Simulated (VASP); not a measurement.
A run of VASP 6.6.1 is set up as follows.

File INCAR:

```
SYSTEM = Al3B2Sb
PREC = Accurate ; ENCUT = 500
EDIFF = 1E-7 ; ISMEAR = 0
SIGMA = 0.2 ; LREAL = .FALSE.
LASPH = .TRUE. ; NELM = 120
ALGO = Normal ; ISIF = 3
LWAVE = .FALSE. ; LCHARG = .FALSE.
GGA = PE ; IBRION = 2
NSW = 36 ; EDIFFG = -0.08
GGA_COMPAT = .FALSE. ; NELMIN = 4
```

File KPOINTS:

```
Automatic mesh
0
G
  4 4 3
  0 0 0
```

File POSCAR:

```
Al3B2Sb
1.0
    4.2916950300      0.0000000000      0.0000000000
   -2.1458475200      3.7167169200      0.0000000000
    0.0000000000      0.0000000000      6.5676334100
Al B Sb
3 2 1
Direct
    0.3333333300      0.6666666700      0.0000000000
    0.6666666700      0.3333333300      0.0000000000
    0.0000000000      0.0000000000      0.0000000000
    0.3333333300      0.6666666700      0.5000000000
    0.6666666700      0.3333333300      0.5000000000
    0.0000000000      0.0000000000      0.5000000000
```

Potentials or basis: VASP PAW PBE potentials, release 64 (Al, B, Sb).

The run is started by

```bash
$ cat potpaw_PBE.64/Al/POTCAR potpaw_PBE.64/B/POTCAR potpaw_PBE.64/Sb/POTCAR > POTCAR
$ mpirun -np 1 vasp_std > vasp.out
```

**Question.** Predict the relaxed volume.

**Answer.** 16.26 Å³/atom.

**Question.** Predict the space group after relaxing (to 0.1 Å).

**Answer.** P6/mmm (No. 191).

**Question.** What does it give for the relaxed cell?

**Answer.** a = 4.647 Å, b = 4.647 Å, c = 5.217 Å, α = 90.00°, β = 90.00°, γ = 120.00°.

Step by step:
```
step  energy change (eV)  largest force (eV/Å)  pressure (GPa)  volume (Å³)
   1              0.0000                0.0000            8.56       104.76
   2             -0.9901                0.0000           -5.94       118.86
   3             -1.0027                0.0000           -6.60       119.97
   4             -1.8465                0.0000           -6.94       111.39
   5             -2.0114                0.0000           -6.22       107.51
   6             -2.2228                0.0000            2.10        95.44
   7             -2.2365                0.0000            0.09        97.57
```

Caveat: the k points lie up to 0.40 Å⁻¹ apart in the final cell; the highest band isn't always empty, so the run may have too few bands; a cell axis changed by over 15 % at a fixed basis, so the end point is rough.

Cost: the PBE cell relaxation behind this (6 atoms in its input) took 2.9 min of wall time on one MPI rank of Intel Xeon (Emerald Rapids). The host was shared with other jobs.

A second look at the settings:

There is a warning in the output of the VASP run above:

```
Your highest band is occupied at some k-points! Unless you are
performing a calculation for an insulator or semiconductor, without
unoccupied bands, you have included TOO FEW BANDS!! Please increase
the parameter NBANDS in file INCAR to ensure that the highest band
is unoccupied at all k-points. It is always recommended to include
a few unoccupied bands to accelerate the convergence of
molecular-dynamics runs (even for insulators or semiconductors),
since the presence of unoccupied bands improves wavefunction
prediction and helps to suppress 'band-crossings'.
```

With 14 bands the highest one wasn't always empty. A run without an empty band can't tell whether further states should be occupied, and if they should, its results are off.

The run was repeated with this line in the INCAR, and nothing else changed:

```
NBANDS = 20
```

The warning no longer appears.

|  | first run | second run |
| --- | --- | --- |
| energy per atom, σ → 0 (eV) | -3.7985 | -3.8024 |
| relaxed volume per atom (Å³) | 16.26 | 16.35 |
| relaxed length of the first cell vector (Å) | 4.647 | 4.660 |
| relaxed length of the third cell vector (Å) | 5.217 | 5.217 |

With the change the energy per atom falls by 0.0039 eV. As far as this setting goes, the second run's values are the better ones. But the second run ends far from its input cell, whose plane waves it kept, so it should be relaxed again from there. The other settings and the input cell are as before, and weren't tested.

Both runs used VASP 6.6.1, the later one in a build with local bug fixes that don't change this comparison. The second took 60 s on one core of an Intel Xeon 6975P-C, on a shared host.
